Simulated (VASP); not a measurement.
# HfMo14 (a cell with a defect) in VASP: single point with PBE

Aim: the single point of HfMo14 (a cell with a defect) with PBE.

Program: VASP 6.6.1. These are calculated values, not measurements. Logs are shortened: lines on timing, memory, paths and dates and some standing lists are left out, and cuts for length are marked.

## (1) The cell of the first run

The cell holds a defect, 15 atoms: a = 6.357 Å, b = 6.357 Å, c = 6.357 Å, α = 90.00°, β = 90.00°, γ = 90.00°.

## (2) Single point, PBE

File INCAR:

```
SYSTEM = HfMo14
  PREC = Accurate
  ENCUT = 400
  EDIFF = 1E-6
  ISMEAR = -1
  SIGMA = 0.5
  LREAL = .FALSE.
  LASPH = .TRUE.
  NELM = 120
  ALGO = Normal
  ISIF = 2
  LWAVE = .FALSE.
  LCHARG = .TRUE.
  GGA = PE
  LELF = .TRUE.
  LVHAR = .TRUE.
  NBANDS = 116
  GGA_COMPAT = .FALSE.
```

File KPOINTS:

```
Automatic mesh
0
G
  3 3 3
  0 0 0
```

File POSCAR:

```
HfMo14
1.0
    6.3565617700      0.0000000000      0.0000000000
    0.0000000000      6.3565617700      0.0000000000
    0.0000000000      0.0000000000      6.3565617700
Mo Hf
14 1
Direct
   -0.0014405586     -0.0029062881     -0.0018912740
    0.0018332237      0.0003663930      0.4944643211
    0.2417684364      0.2402920093      0.7577456453
    0.0018538324      0.4934696009      0.0014034317
    0.2417704815      0.7567282714      0.2413131588
   -0.0084767524      0.4956278432      0.4966427000
    0.2438860906      0.7472434269      0.7482587556
    0.4949463427      0.0003803943      0.0013895877
    0.7581905399      0.2403075838      0.2413227552
    0.4970765823     -0.0099253342      0.4966356207
    0.7487247308      0.2424376661      0.7482546654
    0.4971017532      0.4956243822     -0.0089224336
    0.7486973575      0.7472481464      0.2434520510
    0.7490300845      0.7475821320      0.7485788972
    0.4784690388      0.4770196703      0.4780386174
```

Potentials or basis: VASP PAW PBE potentials, release 64 (Mo_sv, Hf_pv).

Started as:

```
cat potpaw_PBE.64/Mo_sv/POTCAR potpaw_PBE.64/Hf_pv/POTCAR > POTCAR
mpirun -np 1 vasp_std > vasp.out
```

OUTCAR:

```text
SYSTEM = HfMo14
   PREC = Accurate
   ENCUT = 400
   EDIFF = 1E-6
   ISMEAR = -1
   LREAL = .FALSE.
   LASPH = .TRUE.
   NELM = 120
   ISIF = 2
   GGA = PE

 ion  position               nearest neighbor table
   1  0.999  0.997  0.998-   3 2.67   5 2.67   9 2.67   7 2.73  11 2.73  13 2.73  14 2.75   2 3.16
                             4 3.16   8 3.16   8 3.20   4 3.20   2 3.20
   2  0.002  0.000  0.494-   9 2.70   5 2.70   3 2.73  11 2.75   7 2.75  13 2.78  14 2.79  10 3.15
                             6 3.15   1 3.16   1 3.20   6 3.21  10 3.21
   3  0.242  0.240  0.758-   1 2.67   8 2.70   4 2.70   2 2.73  12 2.73  15 2.77  10 2.81   6 2.81
                            11 3.13   7 3.13   7 3.22  11 3.22
   4  0.002  0.493  0.001-   9 2.70   3 2.70   5 2.73   7 2.75  13 2.75  11 2.78  14 2.79   6 3.15
                            12 3.15   1 3.16   1 3.20  12 3.21   6 3.21
   5  0.242  0.757  0.241-   1 2.67   2 2.70   8 2.70   4 2.73  10 2.73  15 2.77  12 2.81   6 2.81
                             7 3.13  13 3.13  13 3.22   7 3.22
   6  0.992  0.496  0.497-   9 2.73  14 2.74  11 2.74  13 2.74   7 2.77   5 2.81   3 2.81  15 3.10
                             4 3.15   2 3.15   2 3.21   4 3.21  15 3.27
   7  0.244  0.747  0.748-   1 2.73  10 2.74  12 2.74   4 2.75   2 2.75   6 2.77   8 2.78  15 2.85
                             3 3.13   5 3.13  14 3.15  14 3.21   5 3.22   3 3.22
   8  0.495  0.000  0.001-   3 2.70   5 2.70   9 2.73  13 2.75  11 2.75   7 2.78  14 2.79  12 3.15
                            10 3.15   1 3.16   1 3.20  10 3.21  12 3.21
   9  0.758  0.240  0.241-   1 2.67   2 2.70   4 2.70   8 2.73   6 2.73  15 2.77  12 2.81  10 2.81
                            13 3.13  11 3.13  11 3.22  13 3.22
  10  0.497  0.990  0.497-   5 2.73  14 2.74  13 2.74   7 2.74  11 2.77   3 2.81   9 2.81  15 3.10
                             2 3.15   8 3.15   8 3.21   2 3.21  15 3.27
  11  0.749  0.242  0.748-   1 2.73   6 2.74  12 2.74   2 2.75   8 2.75  10 2.77   4 2.78  15 2.85
                             3 3.13   9 3.13  14 3.15  14 3.21   9 3.22   3 3.22
  12  0.497  0.496  0.991-   3 2.73  14 2.74  11 2.74   7 2.74  13 2.77   9 2.81   5 2.81  15 3.10
                             8 3.15   4 3.15   4 3.21   8 3.21  15 3.27
  13  0.749  0.747  0.243-   1 2.73  10 2.74   6 2.74   8 2.75   4 2.75  12 2.77   2 2.78  15 2.85
                             9 3.13   5 3.13  14 3.15  14 3.21   5 3.22   9 3.22
  14  0.749  0.748  0.749-   6 2.74  12 2.74  10 2.74   1 2.75   8 2.79   2 2.79   4 2.79  15 2.98
                            11 3.15   7 3.15  13 3.15  13 3.21   7 3.21  11 3.21
  15  0.478  0.477  0.478-   5 2.77   3 2.77   9 2.77   7 2.85  13 2.85  11 2.85  14 2.98  10 3.10
                             6 3.10  12 3.10  12 3.27   6 3.27  10 3.27

  LATTYP: Found a simple cubic cell.
 ALAT       =     6.3565617700

  Lattice vectors:

 A1 = (   6.3565617700,   0.0000000000,   0.0000000000)
 A2 = (   0.0000000000,   6.3565617700,   0.0000000000)
 A3 = (   0.0000000000,   0.0000000000,   6.3565617700)

Analysis of symmetry for initial positions (statically):
=====================================================================
 Subroutine PRICEL returns:
 Original cell was already a primitive cell.

 Routine SETGRP: Setting up the symmetry group for a
 simple cubic supercell.

 Subroutine GETGRP returns: Found  1 space group operations
 (whereof  1 operations were pure point group operations)
 out of a pool of 48 trial point group operations.

The static configuration has the point symmetry C_1 .

Analysis of symmetry for dynamics (positions and initial velocities):
=====================================================================
 Subroutine PRICEL returns:
 Original cell was already a primitive cell.

 Routine SETGRP: Setting up the symmetry group for a
 simple cubic supercell.

 Subroutine GETGRP returns: Found  1 space group operations
 (whereof  1 operations were pure point group operations)
 out of a pool of 48 trial point group operations.

The dynamic configuration has the point symmetry C_1 .

 Subroutine INISYM returns: Found  1 space group operations
 (whereof  1 operations are pure point group operations),
 and found     1 'primitive' translations

----------------------------------------------------------------------------------------

                                     Primitive cell

  volume of cell :     256.8425

  direct lattice vectors                    reciprocal lattice vectors
     6.356561770  0.000000000  0.000000000     0.157317751  0.000000000  0.000000000
     0.000000000  6.356561770  0.000000000     0.000000000  0.157317751  0.000000000
     0.000000000  0.000000000  6.356561770     0.000000000  0.000000000  0.157317751

  length of vectors
     6.356561770  6.356561770  6.356561770     0.157317751  0.157317751  0.157317751

  position of ions in fractional coordinates (direct lattice)
     0.998559441  0.997093712  0.998108726
     0.001833224  0.000366393  0.494464321
     0.241768436  0.240292009  0.757745645
     0.001853832  0.493469601  0.001403432
     0.241770481  0.756728271  0.241313159
     0.991523248  0.495627843  0.496642700
     0.243886091  0.747243427  0.748258756
     0.494946343  0.000380394  0.001389588
     0.758190540  0.240307584  0.241322755
     0.497076582  0.990074666  0.496635621
     0.748724731  0.242437666  0.748254665
     0.497101753  0.495624382  0.991077566
     0.748697357  0.747248146  0.243452051
     0.749030084  0.747582132  0.748578897
     0.478469039  0.477019670  0.478038617

  ion indices of the primitive-cell ions
   primitive index   ion index
                 1           1
                 2           2
                 3           3
                 4           4
                 5           5
                 6           6
                 7           7
                 8           8
                 9           9
                10          10
                11          11
                12          12
                13          13
                14          14
                15          15

----------------------------------------------------------------------------------------

 KPOINTS: Automatic mesh

Automatic generation of k-mesh.
 Grid dimensions read from file:
 generate k-points for:    3    3    3

 Generating k-lattice:

  Cartesian coordinates                     Fractional coordinates (reciprocal lattice)
     0.052439250  0.000000000  0.000000000     0.333333333  0.000000000  0.000000000
     0.000000000  0.052439250  0.000000000     0.000000000  0.333333333  0.000000000
     0.000000000  0.000000000  0.052439250     0.000000000  0.000000000  0.333333333

  Length of vectors
     0.052439250  0.052439250  0.052439250

  Shift w.r.t. Gamma in fractional coordinates (k-lattice)
     0.000000000  0.000000000  0.000000000

 Subroutine IBZKPT returns following result:
 ===========================================

 Found     14 irreducible k-points:

 Following reciprocal coordinates:
            Coordinates               Weight
  0.000000  0.000000  0.000000      1.000000
  0.333333  0.000000  0.000000      2.000000
  0.000000  0.333333  0.000000      2.000000
  0.000000  0.000000  0.333333      2.000000
  0.333333  0.333333  0.000000      2.000000
  0.000000  0.333333  0.333333      2.000000
  0.333333  0.000000  0.333333      2.000000
 -0.333333  0.333333  0.000000      2.000000
 -0.333333  0.000000  0.333333      2.000000
  0.000000 -0.333333  0.333333      2.000000
  0.333333  0.333333  0.333333      2.000000
 -0.333333  0.333333  0.333333      2.000000
 -0.333333 -0.333333  0.333333      2.000000
  0.333333 -0.333333  0.333333      2.000000
   k-points           NKPTS =     14   k-points in BZ     NKDIM =     14   number of bands    NBANDS=    116
   number of dos      NEDOS =    301   number of ions     NIONS =     15
   total plane-waves  NPLWV =  74088
   dimension x,y,z NGX =    42 NGY =   42 NGZ =   42
   dimension x,y,z NGXF=    84 NGYF=   84 NGZF=   84
   ions per type =              14   1
   NGX,Y,Z   is equivalent  to a cutoff of  10.98, 10.98, 10.98 a.u.
   NGXF,Y,Z  is equivalent  to a cutoff of  21.97, 21.97, 21.97 a.u.
 SYSTEM =  HfMo14
   PREC   = accura    normal or accurate (medium, high low for compatibility)
   ISTART =      0    job   : 0-new  1-cont  2-samecut
   ICHARG =      2    charge: 1-file 2-atom 10-const
   ISPIN  =      1    spin polarized calculation?
   LNONCOLLINEAR =      F non collinear calculations
   LSORBIT =      F    spin-orbit coupling
   LASPH  =      T    aspherical Exc in radial PAW
   ENCUT  =  400.0 eV  29.40 Ry    5.42 a.u.  10.37 10.37 10.37*2*pi/ulx,y,z
   NELM   =    120;   NELMIN=  2; NELMDL= -5     # of ELM steps
   EDIFF  = 0.1E-05   stopping-criterion for ELM
   LREAL  =      F    real-space projection
   EDIFFG = 0.1E-04   stopping-criterion for IOM
   NSW    =      0    number of steps for IOM
   IBRION =     -1    ionic relax: 0-MD 1-quasi-New 2-CG
   NFREE  =      0    steps in history (QN), initial steepest desc. (CG)
   ISIF   =      2    stress and relaxation
   ISYM   =      2    0-nonsym 1-usesym 2-fastsym
   POTIM  = 0.5000    time-step for ionic-motion
   TEBEG  =    0.0;   TEEND  =   0.0 temperature during run
   PSTRESS=    0.0 pullay stress
   NELECT =     206.0000    total number of electrons
   NUPDOWN=      -1.0000    fix difference up-down
   EMIN   =  10.00;   EMAX   =-10.00  energy-range for DOS
   EFERMI =   0.00;   METHOD = LEGACY
   ISMEAR =    -1;   SIGMA  =   0.50  broadening in eV -4-tet -1-fermi 0-gaus
   EFERMI_NEDOS =   21; number of points for ismear=-14 and -15
   IALGO  =     38    algorithm
   IMIX   =      4    mixing-type and parameters
     AMIX     =   0.40;   BMIX     =  1.00
     AMIX_MAG =   1.60;   BMIX_MAG =  1.00
  volume/ion in A,a.u.               =      17.12       115.55
  Fermi-wavevector in a.u.,A,eV,Ry     =   1.521043  2.874355 31.478076  2.313573
  Thomas-Fermi vector in A             =   2.629812
   LORBIT       =      0    0 simple, 1 ext, 2 COOP (PROOUT), +10 PAW based schemes
   GGA     = PE    functional components
   LHFCALC =     F    Hartree Fock is set to
   AEXX    =    0.0000 exact exchange contribution
   IVDW    =     0    specifies the selected vdW correction
   LEPSILON=     F    determine dielectric tensor
   LRPA    =     F    only Hartree local field effects (RPA)
 non-spin polarized calculation
  energy-cutoff  :      400.00
  volume of cell :      256.84
 maximum number of plane-waves:      4697
 NGX is ok and might be reduce to    42
   NGX = 21   NGY = 21   NGZ = 21

 number of electron     206.0000006 magnetization

 Free energy of the ion-electron system (eV)
  ---------------------------------------------------
  ext. energy  EPLUGINS =         0.00000000
  ---------------------------------------------------
  free energy    TOTEN  =      -165.72349884 eV

  energy without entropy =     -154.49160650  energy(sigma->0) =     -160.10755267

 E-fermi :  10.7418     XC(G=0): -12.7759

 val. band max:       10.6728989477   @ k =   0.3333   0.0000   0.0000
 cond. band min:      10.7761364982   @ k =   0.3333   0.3333   0.3333
 fundamental gap:      0.1032375504
 Fermi energy:        10.7418024653

 k-point     1 :       0.0000    0.0000    0.0000
  band No.  band energies     occupation
      1     -50.2505      2.00000
      2     -50.0928      2.00000
      3     -50.0895      2.00000
      4     -50.0893      2.00000
      5     -50.0530      2.00000
      6     -50.0515      2.00000
[... 1641 lines left out ...]
    114      12.3791      0.07290
    115      12.4242      0.06683
 [bands above 115 left out]

------------------------ aborting loop because EDIFF is reached ----------------------------------------

  FORCE on cell =-STRESS in cart. coord.  units (eV):
  Direction    XX          YY          ZZ          XY          YZ          ZX
  --------------------------------------------------------------------------------------
  -------------------------------------------------------------------------------------
  Total       -2.9143834     -2.9136725     -2.9290766     -1.3705655     -1.3790190     -1.3852322
  in kB      -18.1798568    -18.1754222    -18.2715122     -8.5495561     -8.6022886     -8.6410465
  external PRESSURE =     -18.2089304 kB  Pullay stress =       0.0000000 kB

 VOLUME and BASIS-vectors are now :
 -----------------------------------------------------------------------------
  energy-cutoff  :      400.00
  volume of cell :      256.84
      direct lattice vectors                 reciprocal lattice vectors
     6.356561770  0.000000000  0.000000000     0.157317751  0.000000000  0.000000000
     0.000000000  6.356561770  0.000000000     0.000000000  0.157317751  0.000000000
     0.000000000  0.000000000  6.356561770     0.000000000  0.000000000  0.157317751

 POSITION                                       TOTAL-FORCE (eV/Angst)
 -----------------------------------------------------------------------------------
      6.34740      6.33809      6.34454         0.011309      0.011374      0.011190
      0.01165      0.00233      3.14309         0.024248      0.024560     -0.027277
      1.53682      1.52743      4.81666         0.011592      0.011981      0.004820
      0.01178      3.13677      0.00892         0.023460     -0.028474      0.023487
      1.53683      4.81019      1.53392         0.010895      0.004832      0.011752
      6.30268      3.15049      3.15694        -0.005946     -0.014678     -0.014606
      1.55028      4.74990      4.75635         0.015021     -0.011609     -0.011070
      3.14616      0.00242      0.00883        -0.028538      0.023863      0.023765
      4.81949      1.52753      1.53398         0.005094      0.011383      0.010783
      3.15970      6.29347      3.15690        -0.014196     -0.006154     -0.014580
      4.75932      1.54107      4.75633        -0.011787      0.014202     -0.011464
      3.15986      3.15047      6.29985        -0.015203     -0.014210     -0.005831
      4.75914      4.74993      1.54752        -0.010891     -0.011188      0.014318
      4.76126      4.75205      4.75839        -0.017317     -0.017727     -0.016972
      3.04142      3.03220      3.03868         0.002260      0.001844      0.001687
 -----------------------------------------------------------------------------------
    total drift:                                0.000664      0.000651      0.000650

  FREE ENERGIE OF THE ION-ELECTRON SYSTEM (eV)
  ---------------------------------------------------
  free  energy   TOTEN  =      -165.7234988404 eV

  energy  without entropy=     -154.4916065017  energy(sigma->0) =     -160.10755267
```

Run time: 35 min. Hardware: 1 thread of Intel Xeon 8259CL, shared host; peak memory 0.39 GiB.

Results:

```
Free energy            : -165.7235 eV
Pressure               : -1.8 GPa
Largest force          : 0.044 eV/Å
Band gap on the k mesh : zero (bands 103 and 104 overlap by 0.80 eV)
```

Forces in eV/Å, atoms in the order of the input:
```
Mo   0.011  0.011  0.011
Mo   0.024  0.025 -0.027
Mo   0.012  0.012  0.005
Mo   0.023 -0.028  0.023
Mo   0.011  0.005  0.012
Mo  -0.006 -0.015 -0.015
Mo   0.015 -0.012 -0.011
Mo  -0.029  0.024  0.024
Mo   0.005  0.011  0.011
Mo  -0.014 -0.006 -0.015
Mo  -0.012  0.014 -0.011
Mo  -0.015 -0.014 -0.006
Mo  -0.011 -0.011  0.014
Mo  -0.017 -0.018 -0.017
Hf   0.002  0.002  0.002
```

Levels at points of the mesh, in eV from the Fermi level:
| k point | band 102 | band 103 | band 104 | band 105 | band 106 | band 107 |
| --- | --- | --- | --- | --- | --- | --- |
| (0.00, 0.00, 0.00) | 0.10 | 0.10 | 0.10 | 0.55 | 0.55 | 0.79 |

Caveat: the highest band isn't always empty, so the run may have too few bands; so wide a smearing shifts energies and pressures; spin-orbit coupling is left out, which moves the levels of the heavy elements.

The gap in the log of VASP goes by the Fermi energy; the results here count the filled bands.

Refining the calculation:

The output of the VASP run above holds a warning:

```
Your highest band is occupied at some k-points! Unless you are
performing a calculation for an insulator or semiconductor, without
unoccupied bands, you have included TOO FEW BANDS!! Please increase
the parameter NBANDS in file INCAR to ensure that the highest band
is unoccupied at all k-points. It is always recommended to include
a few unoccupied bands to accelerate the convergence of
molecular-dynamics runs (even for insulators or semiconductors),
since the presence of unoccupied bands improves wavefunction
prediction and helps to suppress 'band-crossings'.
```

With 116 bands the highest one wasn't always empty. A run without an empty band can't tell whether further states should be occupied, and if they should, its results are off.

The run was repeated with this line in the INCAR, all else as before:

```
NBANDS = 163
```

The warning no longer appears.

|  | first run | second run |
| --- | --- | --- |
| energy per atom, σ → 0 (eV) | -10.6738 | -10.6535 |
| pressure (GPa) | -1.82 | -1.20 |
| largest force on an atom (eV/Å) | 0.044 | 0.037 |

With the change the energy per atom rises by 0.0203 eV and the pressure rises by 0.62 GPa. As far as this setting goes, the second run's values are the better ones. The other settings and the input cell are as before, and weren't tested.

Both runs used VASP 6.6.1, the later one in a build with local bug fixes that don't change this comparison. The second took 5.8 min on one core of an Intel Xeon 6975P-C, on a shared host.
